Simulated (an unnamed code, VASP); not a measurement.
## Cross-check of NiTe2 between VASP and the unnamed code

Aim: how closely do two programs agree when they are given the same cell, functional and k mesh? The cell is taken from a series of runs on this material, whose earlier steps may have relaxed, scaled, displaced or heated it; both programs get it as it stands.

Program: the unnamed code. Level of theory: plane waves, with VASP 6.6.1 beside it; PBEsol. Results are calculated unless marked as measured.

## 1. The structure

The cell holds 3 atoms: 1 Ni and 2 Te. Its edges and angles: a = 3.612 Å, b = 3.612 Å, c = 31.000 Å, α = 90.0°, β = 90.0°, γ = 120.0°. Vacuum lies along c.

## 2. The unnamed code: zone-centre phonons, PBEsol

The unnamed code runs on its default PAW (the set named soft_2) files.

Second derivatives magnify differences that forces hide, and they need a tight electronic threshold.

File input.yaml:

```yaml
crystal:
  lattice:
    - [3.6116013507, 0.0, 0.0]
    - [-1.8058006753, 3.127738518, 0.0]
    - [0.0, 0.0, 31.0]
  atoms:
    - { symbol: Ni, position: [0.3333333333, 0.6666666667, 0.3225806452] }
    - { symbol: Te, position: [0.6666666667, 0.3333333333, 0.3702086904] }
    - { symbol: Te, position: [0.6666666667, 0.3333333333, 0.2749526] }
  periodic: [true, true, false]
kpoints:
  mp_grid: { grid: [15, 15, 1] }
hamiltonian:
  xc: pbesol
scf:
  occupations: { method: methfessel_paxton, width: 0.15 }
output:
  eigenvalues: true
phonons:
  method: dfpt
```

Started as:

```console
$ dft run input.yaml --threads 8 --pin off --max-ram 14336MiB --backend cpu --events-out ev --progress --plain --runs-dir out
```

Numbers of over 12 decimals in the logs are rounded to 6 here.

Output:

```text
Warning: crystal.symmetry: narrowed to the stabiliser of the run's FFT grids — unitary ops 12 → 6. A phonons.method: dfpt run fills in the rows of the dynamical matrix that it does not solve by its symmetry operations, which is exact only for operations that map its FFT grids onto themselves: filled in by any other, the frequencies could depend on the order in which like atoms are typed, or, by more than the grids' own error, on where the crystal sits among the grids' points. Excluded: 6 operations. The run can therefore solve more perturbations, solve them on more k-points, or both, and cost more. [rest of the remark cut]
Engine: dft, aarch64-unknown-linux-gnu
Pseudopotentials: kind: paw
Pseudopotential: Ni, paw, valence charge 18, recommended cutoff 420 eV (normal), Ni.paw
Pseudopotential: Te, paw, valence charge 16, recommended cutoff 420 eV (normal), Te.paw
Functional definition: PBEsol
  exchange = pbesol_x
  correlation = pbesol_c
Crystal: 3 atoms, lattice volume = 350.180 Å³
Basis set: ecut = 420 eV, 6727 PW (Γ), exchange–correlation on 50×50×432 points (8 copies of the dense FFT grid, shifted against one another)
Bands: 30, of which v1, the nominal top of the filled ones, is band 25 counted from 1 (24 counted from 0)
Symmetry: 12 space group operations
k-points: 64 of 225 (irreducible under 2 space group operations, time reversal used)
Non-local potential: Ni, projectors of the file, l = 0: 3, l = 1: 2, l = 2: 3, l = 3: 1
Non-local potential: Te, projectors of the file, l = 0: 2, l = 1: 2, l = 2: 2, l = 3: 2
PAW form: soft (Blöchl's): semilocal exchange-correlation on the pseudo side does not see the compensation charge
PAW frozen core: Ni, regenerated for the run's functional, and the local potential with it (the file was generated under x = pbe(κ = 0.804, μ = 0.219515), c = pbe(β = 0.066725))
PAW frozen core: Te, regenerated for the run's functional, and the local potential with it (the file was generated under x = pbe(κ = 0.804, μ = 0.219515), c = pbe(β = 0.066725))
PAW one-centre angular grid: Ni, 590 points (default); XC on 64 Gauss nodes
PAW one-centre angular grid: Te, 590 points (default); XC on 64 Gauss nodes
Initial density: superposition of atomic densities (neutral atoms: chi_scale 0, normalization atom), corrected by the library's trained network
Initial wavefunctions: pseudopotential atomic-orbital guess
Functional: x = pbesol(κ = 0.804, μ = 0.123457), c = pbesol(β = 0.046)
SCF iter   1: F=—  HF=-19608.145404 eV  |F-HF|=—  |Δ(HF+E_count)|=         —  Δρ=3.94e-3  dr2=3.04e-2  ethr=1.77e-3  ⟨swp⟩=14.7  Hψ=13184  notcnv=0
preconditioner: auto → LDOS  [metal: Δε(μ)=0.026 eV  Ē_g=7.702 eV  σ=0.150 eV  W_gap=0.15  n_scr=18 (ndim 8)  ℏωp=9.3 eV  f_vac=0.771  D(μ)=2.03/eV (n_scr^D=10)  β→1.0]
SCF iter   2: F=—  HF=-19608.143116 eV  |F-HF|=—  |Δ(HF+E_count)|=   2.29e-3  S|Δr|=    0.00e0  Δρ=4.44e-3  dr2=3.71e-2  ethr=6.08e-5  ⟨swp⟩=3.6  Hψ=5358  notcnv=0  defer=14
SCF iter   3: F=—  HF=-19608.138231 eV  |F-HF|=—  |Δ(HF+E_count)|=   4.89e-3  S|Δr|=    0.00e0  Δρ=1.56e-3  dr2=5.55e-3  ethr=6.08e-5  ⟨swp⟩=3.0  Hψ=4148  notcnv=0  defer=14
SCF iter   4: F=—  HF=-19608.137487 eV  |F-HF|=—  |Δ(HF+E_count)|=   7.44e-4  S|Δr|=    0.00e0  Δρ=5.29e-4  dr2=6.69e-4  ethr=1.11e-5  ⟨swp⟩=2.9  Hψ=3148  notcnv=0  defer=14
SCF iter   5: F=—  HF=-19608.137401 eV  |F-HF|=—  |Δ(HF+E_count)|=   8.59e-5  S|Δr|=    0.00e0  Δρ=1.67e-4  dr2=6.93e-5  ethr=1.34e-6  ⟨swp⟩=2.0  Hψ=2670  notcnv=0  defer=14
SCF iter   6: F=—  HF=-19608.137407 eV  |F-HF|=—  |Δ(HF+E_count)|=   6.69e-6  S|Δr|=    0.00e0  Δρ=2.62e-5  dr2=1.37e-6  ethr=1.39e-7  ⟨swp⟩=3.8  Hψ=4453  notcnv=0  defer=14
SCF iter   7: F=—  HF=-19608.137470 eV  |F-HF|=—  |Δ(HF+E_count)|=   6.28e-5  S|Δr|=    0.00e0  Δρ=3.83e-5  dr2=3.59e-6  ethr=2.73e-9  ⟨swp⟩=3.3  Hψ=4190  notcnv=0  defer=14
SCF iter   8: F=—  HF=-19608.137469 eV  |F-HF|=—  |Δ(HF+E_count)|=   9.05e-7  S|Δr|=    0.00e0  Δρ=3.13e-6  dr2=2.73e-8  ethr=2.73e-9  ⟨swp⟩=2.8  Hψ=2742  notcnv=0  defer=13
SCF iter   9: F=—  HF=-19608.137470 eV  |F-HF|=—  |Δ(HF+E_count)|=   6.16e-7  S|Δr|=    0.00e0  Δρ=6.33e-7  dr2=8.92e-10  ethr=5.45e-11  ⟨swp⟩=3.2  Hψ=4093  notcnv=0  defer=12
SCF iter  10: F=—  HF=-19608.137470 eV  |F-HF|=—  |Δ(HF+E_count)|=   6.25e-8  S|Δr|=    0.00e0  Δρ=1.39e-7  dr2=8.02e-11  ethr=1.78e-12  ⟨swp⟩=3.9  Hψ=4750  notcnv=0  defer=12
SCF iter  11: F=—  HF=-19608.137470 eV  |F-HF|=—  |Δ(HF+E_count)|=  4.58e-10  S|Δr|=    0.00e0  Δρ=1.10e-7  dr2=3.50e-11  ethr=1.00e-12  ⟨swp⟩=16.9  Hψ=14265  notcnv=0
SCF iter  12: F=-19608.137470 eV  HF=-19608.137470 eV  |F-HF|=5.46e-11  |Δ(HF+E_count)|=   1.15e-9  S|Δr|=    0.00e0  Δρ=1.10e-8  dr2=7.60e-13  ethr=1.00e-12  ⟨swp⟩=7.6  Hψ=10924  notcnv=0
SCF 1 converged in 12 iterations: F = -19608.137470 eV  dr2 = 7.60e-13
  greatest PAW one-centre occupation: 1.001 electrons in one spin orbital (limit 2), on the Ni atom at site 0 (counted from 0), in its partial waves of l = 1
DFPT response loops at Γ: preconditioner auto → none (partly filled bands, converged f_vac=0.772); β = 0.50; Broyden in place of MSR1
SCF converged after 12 iterations
Stability not checked: this state was not tested for a lower state beside it, because cold or Methfessel-Paxton smearing, or corrected tetrahedra, fill the levels in a way that the test cannot read (fill_not_monotonic; see scf.lower_state_search)
Free energy (F): -19608.137470 eV
Harris-Foulkes:  -19608.137470 eV  (|F-HF|=5.46e-11)
Internal energy: -19608.137517 eV  (E = F + TS)
E sigma→0 (E₀):  -19608.137482 eV
Entropy (-TS):   0.000048 eV (0.016 meV/atom)
Fermi energy:    -4.071799 eV
Step filling:    the computed levels leave a gap of 0.0263 eV = 0.2 smearing widths at the electron count; against every level under it full and every level over it empty, smearing changes F+E_penalty+E_count by -0.319 meV and its σ→0 estimate by -0.331 meV
--- Per-component energies (eV) ---
  E_band       = -1641.963317
  E_kinetic    = 648.390822
  E_local      = -132460.505157  (includes V_loc(G=0)·N_el)
  E_nonlocal   = 25.300287
  E_hartree    = 65877.539130
  E_xc         = -331.633752
  E_vxc        = -318.203092  (∫ρ·V_xc dr)
  E_paw        = -10768.862033  (= ΣΔE_a)
  E_vpaw       = -1292.024338  (= ΣTr[D̂ρ^β])
  E_aug_tail   = 0.000093  (compensation charges beyond the density's cutoff)
  E_ewald      = 57400.686173
  E_core_change = 0.946919  (= ΣΔE_core)
  E_smearing   = 0.000048  (= −TS)
  E_closure    = 0.000000  (closes the sum)
  Σ components = -19608.137470   (vs F -19608.137470, Δ=0.00e0)
--- Band table (eV; the first three rows and the last of 64) ---
  k-point 0: bands = [... 21 lower, -6.0169, -5.4162, -2.8553, -2.8553, -2.2430, -2.2430, -0.6767 (-0.6779°), -0.2472, ... 1 higher]
  k-point 1: bands = [... 21 lower, -6.0306, -5.3377, -3.2725, -3.0064, -2.6105, -2.2794, -0.5975 (-0.5988°), -0.1746, ... 1 higher]
  k-point 2: bands = [... 21 lower, -6.0770, -5.1611, -4.0632, -3.3929, -3.3871, -2.3749, -0.4025 (-0.4037°), 0.0303, ... 1 higher]
  k-point 63: bands = [... 21 lower, -6.3222, -6.1125, -5.8374, -5.2122, -4.1119, -2.8969, -0.4998, 1.3370, ... 1 higher]
  ° read free of the cell's end (the report's vacuum.weakly_bound_levels)
--- Phonons (Γ-DFPT): 6 representative perturbations + reference, on 64 of 225 k-points (Σ response iterations 27) ---
  ASR residual: 2.868e-5 → 0.000e0 eV/Å²; symmetrization residual: 3.117e-5 eV/Å²
  The last average, over the group as it would stand without the narrowing to the FFT grids, took up to 4.430e-6 eV/Å² of the zone centre's force constants
  ASR residual per site (eV/Å²): 1.62e-5 1.65e-5 2.87e-5
  Γ frequencies (cm⁻¹): 0.00 0.00 0.00 93.14 93.14 160.32 187.16 204.96 204.96
  non-analytic LO–TO correction: not included (Born effective charges unavailable; polar crystals: no LO–TO splitting at Γ)
```

The job ended after 91 s (8 threads of Arm Neoverse V1, shared host).

(Continued in part 2 of 2.)

[Lines on the potential files, build, host, timing and source positions are cut from VASP's logs without a mark.]

[Logs are printed without paths, hosts, clocks, repeated set-up lines and the standing remarks that a program may print on its own settings, such as how far it seeks lower states.]

[Hosts, paths, dates, database ids (printed as entryN), source tags and the programs' standing remarks are cut or masked in the printed files.]

[VASP runs that did not converge can be left out without a line of their own.]
